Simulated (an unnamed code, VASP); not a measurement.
# InS: VASP beside the unnamed code, part 2 of 2

Aim: how closely do two programs agree when they are given the same cell, functional and k mesh? The cell is taken from a series of runs on this material, whose earlier steps may have relaxed, scaled, displaced or heated it; both programs get it as it stands.

VASP 6.6.1 and the unnamed code.

So far: The structure; the unnamed code: zone-centre phonons, PBEsol; VASP: zone-centre phonons, PBEsol.

## (3) VASP: zone-centre phonons, PBEsol (continued)

Level of this step: PBEsol; plane waves and PAW (In_d, S) (VASP).

Numbers of over 12 decimals in the logs are rounded to 6 here.

From OUTCAR (step 3):

```text
ion  position               nearest neighbor table
   1  0.335  0.669  0.368-   3 2.52   3 2.52   3 2.53   2 2.78
   2  0.335  0.669  0.285-   4 2.52   4 2.52   4 2.53   1 2.78
   3  0.665  0.331  0.402-   1 2.52   1 2.52   1 2.53
   4  0.665  0.331  0.251-   2 2.52   2 2.52   2 2.53

  LATTYP: Found a base centered orthorhombic cell.
 ALAT       =     3.8442011710
 B/A-ratio  =     1.7666918237
 C/A-ratio  =     8.7664506879

 Subroutine GETGRP returns: Found  4 space group operations
 (whereof  2 operations were pure point group operations)

The static configuration has the point symmetry C_1h.
 The point group associated with its full space group is C_2v.

 Found     25 irreducible k-points:

   k-points           NKPTS =     25   k-points in BZ     NKDIM =     25   number of bands    NBANDS=     25

   dimension x,y,z NGX =    28 NGY =   28 NGZ =  250
   dimension x,y,z NGXF=    56 NGYF=   56 NGZF=  500

   ENCUT  =  500.0 eV  36.75 Ry    6.06 a.u.   7.01  7.11 61.44*2*pi/ulx,y,z

   NELECT =      38.0000    total number of electrons

 k-points in reciprocal lattice and weights: Automatic mesh
   0.00000000  0.00000000  0.00000000       0.012
   0.11111111 -0.00000000  0.00000000       0.049
   0.22222222  0.00000000  0.00000000       0.049
   0.33333333  0.00000000  0.00000000       0.049
   0.44444444  0.00000000  0.00000000       0.049
   0.00000000  0.11111111  0.00000000       0.025
   0.11111111  0.11111111  0.00000000       0.049
   0.22222222  0.11111111  0.00000000       0.049
   0.33333333  0.11111111  0.00000000       0.049
[...]
0.00000000  0.44444444  0.00000000       0.025
   0.11111111  0.44444444  0.00000000       0.025

 dipolmoment           0.000000      0.000000     -0.000001 electrons x Angstroem

 average (electrostatic) potential at core
       1-104.0226       2-104.0226       3 -94.5150       4 -94.5150

  Total       -0.3172812     -1.0151314     -0.0256829      0.0000000      0.0000000      0.0000000
  in kB       -1.1555319     -3.6970893     -0.0935367      0.0000000      0.0000000      0.0000000
  external PRESSURE =      -1.6487193 kB  Pullay stress =       0.0000000 kB

  energy-cutoff  :      500.00
  volume of cell :      439.92
      direct lattice vectors                 reciprocal lattice vectors
     3.844201171  0.000000000  0.000000000     0.260132068  0.147242470  0.000000000
    -1.922100585  3.395759389  0.000000000     0.000000000  0.294484940  0.000000000
     0.000000000  0.000000000 33.700000000     0.000000000  0.000000000  0.029673591

 POSITION                                       TOTAL-FORCE (eV/Angst)
 -----------------------------------------------------------------------------------
      0.00000      2.27179     12.38981         0.000000     -0.000221     -0.009300
      0.00000      2.27179      9.61019         0.000000     -0.000221      0.009300
      1.92210      1.12397     13.55485        -0.000000      0.000221      0.007480
      1.92210      1.12397      8.44515        -0.000000      0.000221     -0.007480
 -----------------------------------------------------------------------------------
    total drift:                               -0.000001      0.000707     -0.000179

 Eigenvectors and eigenvalues of the dynamical matrix
 ----------------------------------------------------

   1 f  =    9.666348 THz    60.735453 2PiTHz  322.434650 cm-1    39.976784 meV
             X         Y         Z           dx          dy          dz
      0.000000  2.271786 12.389813     0.000000    0.008228   -0.115438
      0.000000  2.271786  9.610187     0.000000   -0.008228   -0.115438
      1.922101  1.123973 13.554847    -0.000000   -0.017606    0.697350
      1.922101  1.123973  8.445153    -0.000000    0.017606    0.697350

   2 f  =    8.513591 THz    53.492471 2PiTHz  283.982834 cm-1    35.209368 meV
             X         Y         Z           dx          dy          dz
      0.000000  2.271786 12.389813     0.000000    0.022051   -0.411277
      0.000000  2.271786  9.610187     0.000000    0.022051    0.411277
      1.922101  1.123973 13.554847    -0.000000   -0.041750    0.573256
      1.922101  1.123973  8.445153    -0.000000   -0.041750   -0.573256

   3 f  =    7.435938 THz    46.721374 2PiTHz  248.036180 cm-1    30.752553 meV
             X         Y         Z           dx          dy          dz
      0.000000  2.271786 12.389813    -0.330349   -0.000000   -0.000000
      0.000000  2.271786  9.610187    -0.330349   -0.000000    0.000000
      1.922101  1.123973 13.554847     0.625195    0.000000    0.000000
      1.922101  1.123973  8.445153     0.625195    0.000000   -0.000000

   4 f  =    7.413459 THz    46.580138 2PiTHz  247.286383 cm-1    30.659590 meV
             X         Y         Z           dx          dy          dz
      0.000000  2.271786 12.389813    -0.000000    0.330673    0.028831
      0.000000  2.271786  9.610187    -0.000000    0.330673   -0.028831
      1.922101  1.123973 13.554847     0.000000   -0.623236   -0.037426
      1.922101  1.123973  8.445153     0.000000   -0.623236    0.037426

   5 f  =    7.372505 THz    46.322815 2PiTHz  245.920293 cm-1    30.490217 meV
             X         Y         Z           dx          dy          dz
      0.000000  2.271786 12.389813    -0.308859   -0.000000    0.000000
      0.000000  2.271786  9.610187     0.308859    0.000000   -0.000000
      1.922101  1.123973 13.554847     0.636086    0.000000   -0.000000
      1.922101  1.123973  8.445153    -0.636086   -0.000000    0.000000

   6 f  =    7.349417 THz    46.177750 2PiTHz  245.150169 cm-1    30.394734 meV
             X         Y         Z           dx          dy          dz
      0.000000  2.271786 12.389813     0.000000   -0.307890    0.000218
      0.000000  2.271786  9.610187     0.000000    0.307890    0.000218
      1.922101  1.123973 13.554847    -0.000000    0.636250    0.019732
      1.922101  1.123973  8.445153    -0.000000   -0.636250    0.019732

   7 f  =    4.027229 THz    25.303829 2PiTHz  134.333915 cm-1    16.655275 meV
             X         Y         Z           dx          dy          dz
      0.000000  2.271786 12.389813     0.000000    0.001607   -0.574473
      0.000000  2.271786  9.610187    -0.000000    0.001607    0.574473
      1.922101  1.123973 13.554847    -0.000000   -0.000964   -0.412282
      1.922101  1.123973  8.445153     0.000000   -0.000964    0.412282

   8 f  =    1.331599 THz     8.366683 2PiTHz   44.417360 cm-1     5.507048 meV
             X         Y         Z           dx          dy          dz
      0.000000  2.271786 12.389813     0.000000    0.636489   -0.002984
      0.000000  2.271786  9.610187    -0.000000   -0.636489   -0.002984
      1.922101  1.123973 13.554847     0.000000    0.308014   -0.000228
      1.922101  1.123973  8.445153    -0.000000   -0.308014   -0.000228

   9 f  =    1.266370 THz     7.956836 2PiTHz   42.241548 cm-1     5.237282 meV
             X         Y         Z           dx          dy          dz
      0.000000  2.271786 12.389813     0.636086   -0.000000    0.000000
      0.000000  2.271786  9.610187    -0.636086    0.000000    0.000000
      1.922101  1.123973 13.554847     0.308859   -0.000000    0.000000
      1.922101  1.123973  8.445153    -0.308859    0.000000    0.000000

  10 f/i=    0.000397 THz     0.002494 2PiTHz    0.013241 cm-1     0.001642 meV
             X         Y         Z           dx          dy          dz
      0.000000  2.271786 12.389813     0.625195   -0.000000   -0.000000
      0.000000  2.271786  9.610187     0.625195   -0.000000    0.000000
      1.922101  1.123973 13.554847     0.330349   -0.000000   -0.000000
      1.922101  1.123973  8.445153     0.330349   -0.000000    0.000000

  11 f/i=    0.013393 THz     0.084150 2PiTHz    0.446741 cm-1     0.055389 meV
             X         Y         Z           dx          dy          dz
      0.000000  2.271786 12.389813    -0.000000   -0.624633   -0.000734
      0.000000  2.271786  9.610187    -0.000000   -0.624633    0.000734
      1.922101  1.123973 13.554847    -0.000000   -0.331410   -0.000636
      1.922101  1.123973  8.445153    -0.000000   -0.331410    0.000636

  12 f/i=    3.226582 THz    20.273211 2PiTHz  107.627181 cm-1    13.344064 meV
             X         Y         Z           dx          dy          dz
      0.000000  2.271786 12.389813    -0.000000   -0.004180   -0.697614
      0.000000  2.271786  9.610187    -0.000000    0.004180   -0.697614
      1.922101  1.123973 13.554847    -0.000000    0.001795   -0.115387
      1.922101  1.123973  8.445153    -0.000000   -0.001795   -0.115387

 ELASTIC MODULI CONTR FROM IONIC RELAXATION (kBar)
 Direction    XX          YY          ZZ          XY          YZ          ZX
 --------------------------------------------------------------------------------
 XX        -120.5297    -72.5808   -139.2628      0.0000     -0.0000      0.0000
 YY         -72.5808   -119.5490   -141.0330     -0.0000      0.0000      0.0000
 ZZ        -139.2628   -141.0330   -342.9568      0.0000      0.0000      0.0000
 XY           0.0000     -0.0000      0.0000    -24.8814      0.0000     -0.0000
 YZ           0.0000     -0.0000      0.0000      0.0000    -77.1702      0.0000
 ZX           0.0000      0.0000      0.0000     -0.0000      0.0000    -89.9696
 --------------------------------------------------------------------------------

 vacuum level on the upper side and lower side of the slab         2.439         2.439
```

The gap is read on the k-mesh alone, so it is an upper bound where the band edges lie off the mesh. Energies printed during the response cycles are not total energies of the cell. The PAW data sets were made with PBE, which is usual practice but a small mismatch for other functionals.

## (4) Side by side

Known differences besides the potentials themselves: fixed occupations in the unnamed code, narrow Gaussian smearing in VASP; the unnamed code cuts the interaction across the vacuum, VASP repeats the sheet with a dipole correction (LDIPOL); the cutoff is 420 eV in the unnamed code and 500 eV in VASP; the unnamed code makes its cores anew for this functional, VASP keeps those of its PBE data sets. Total energies have different zeros and are not compared.

Both answers:

```csv
quantity,unnamed code,VASP,difference
frequency 1 of the sorted lists (cm⁻¹),0.0,-107.6,+107.6
```

That frequency is where the two lists differ most. Here are all the zone-centre modes by rising frequency (cm⁻¹; imaginary ones negative). Three are rigid translations and should lie at zero:

```csv
program,modes
unnamed code,"0.0, 0.0, 0.0, 42.0, 42.5, 134.2, 246.0, 247.0, 248.2, 249.1, 275.1, 283.3"
VASP,"-107.6, -0.4, 0.0, 42.2, 44.4, 134.3, 245.2, 245.9, 247.3, 248.0, 284.0, 322.4"
```

Not compared: the zone-centre modes one by one (VASP has an acoustic mode far from zero). Where the cell holds vacuum, a pressure given here is an average over it and none of the material.

## (5) Summary of results

| Item | Value |
| --- | --- |
| difference in frequency 1 of the sorted lists (zone-centre phonons, PBEsol) | 108 cm⁻¹ |

What this shows: The difference in frequency 1 of the sorted lists is 108 cm⁻¹ (zone-centre phonons, PBEsol). What causes the difference of the zone-centre phonons, PBEsol pair stays open here. How closely two codes agree says nothing of how well the functional describes the real material.

## Correction: the dipole correction in a response run

The input of VASP's phonon run of InS at PBEsol combines linear response (IBRION = 8) with the dipole correction (LDIPOL). VASP doesn't warn of that, but in this version the combination can spoil the modes that move atoms along the normal. The modes show it: a free slab can be moved in any direction at no cost, so three of them must be zero, yet only two lie within 10 cm⁻¹ of zero.

The rerun leaves the dipole correction out. Changes to INCAR:

```diff
-LDIPOL = .TRUE.
-IDIPOL = 3
-DIPOL = 0.5 0.5 0.326
-LVHAR = .TRUE.
-KPAR = 2
+KPAR = 8
```

KPAR shares the k points among the ranks. Before and after:

| run | LDIPOL |
| --- | --- |
| first run | on |
| rerun | off |
| finite displacements | on |

The modes in cm⁻¹, with imaginary ones negative and each column sorted, so that a row need not be the same vibration throughout:

| no. | first run | rerun | finite displacements | unnamed code, unchanged |
| --- | --- | --- | --- | --- |
| 1 | -107.6 | -0.4 | -0.4 | 0.0 |
| 2 | -0.4 | -0.4 | -0.3 | 0.0 |
| 3 | 0.0 | 0.0 | 0.0 | 0.0 |
| 4 | 42.2 | 42.2 | 42.3 | 42.0 |
| 5 | 44.4 | 44.5 | 43.8 | 42.5 |
| 6 | 134.3 | 134.2 | 134.2 | 134.2 |
| 7 | 245.2 | 245.0 | 244.9 | 246.0 |
| 8 | 245.9 | 245.9 | 245.9 | 247.0 |
| 9 | 247.3 | 247.3 | 247.2 | 248.2 |
| 10 | 248.0 | 248.0 | 248.0 | 249.1 |
| 11 | 284.0 | 274.9 | 275.6 | 275.1 |
| 12 | 322.4 | 284.0 | 283.9 | 283.3 |

Finite displacements (IBRION = 6) are an independent check, and do work with the dipole correction. Row by row, the rerun and that check differ by at most 0.8 cm⁻¹. The first run was on 2 MPI ranks of Intel Xeon Platinum 8375C at 2.90GHz (Ice Lake), shared host. The new runs used another build of VASP 6.6.1, on 8 MPI ranks of AMD EPYC (Zen 3) in a virtual machine, shared host.

Row by row, the first run and the rerun differ most at no. 1 (-107.6 against -0.4 cm⁻¹), no. 11 (284.0 against 274.9 cm⁻¹) and no. 12 (322.4 against 284.0 cm⁻¹). Row by row, the rerun and the unnamed code differ by at most 2.0 cm⁻¹. These values supersede the first ones. Other numbers and conclusions above still rest on the first settings, and may be off too.

[Lines on the potential files, build, host, timing and source positions are cut from VASP's logs without a mark.]

[Logs are printed without paths, hosts, clocks, repeated set-up lines and the standing remarks that a program may print on its own settings, such as how far it seeks lower states.]

[Hosts, paths, dates, database ids (printed as entryN), source tags and the programs' standing remarks are cut or masked in the printed files.]

[VASP runs that did not converge can be left out without a line of their own.]
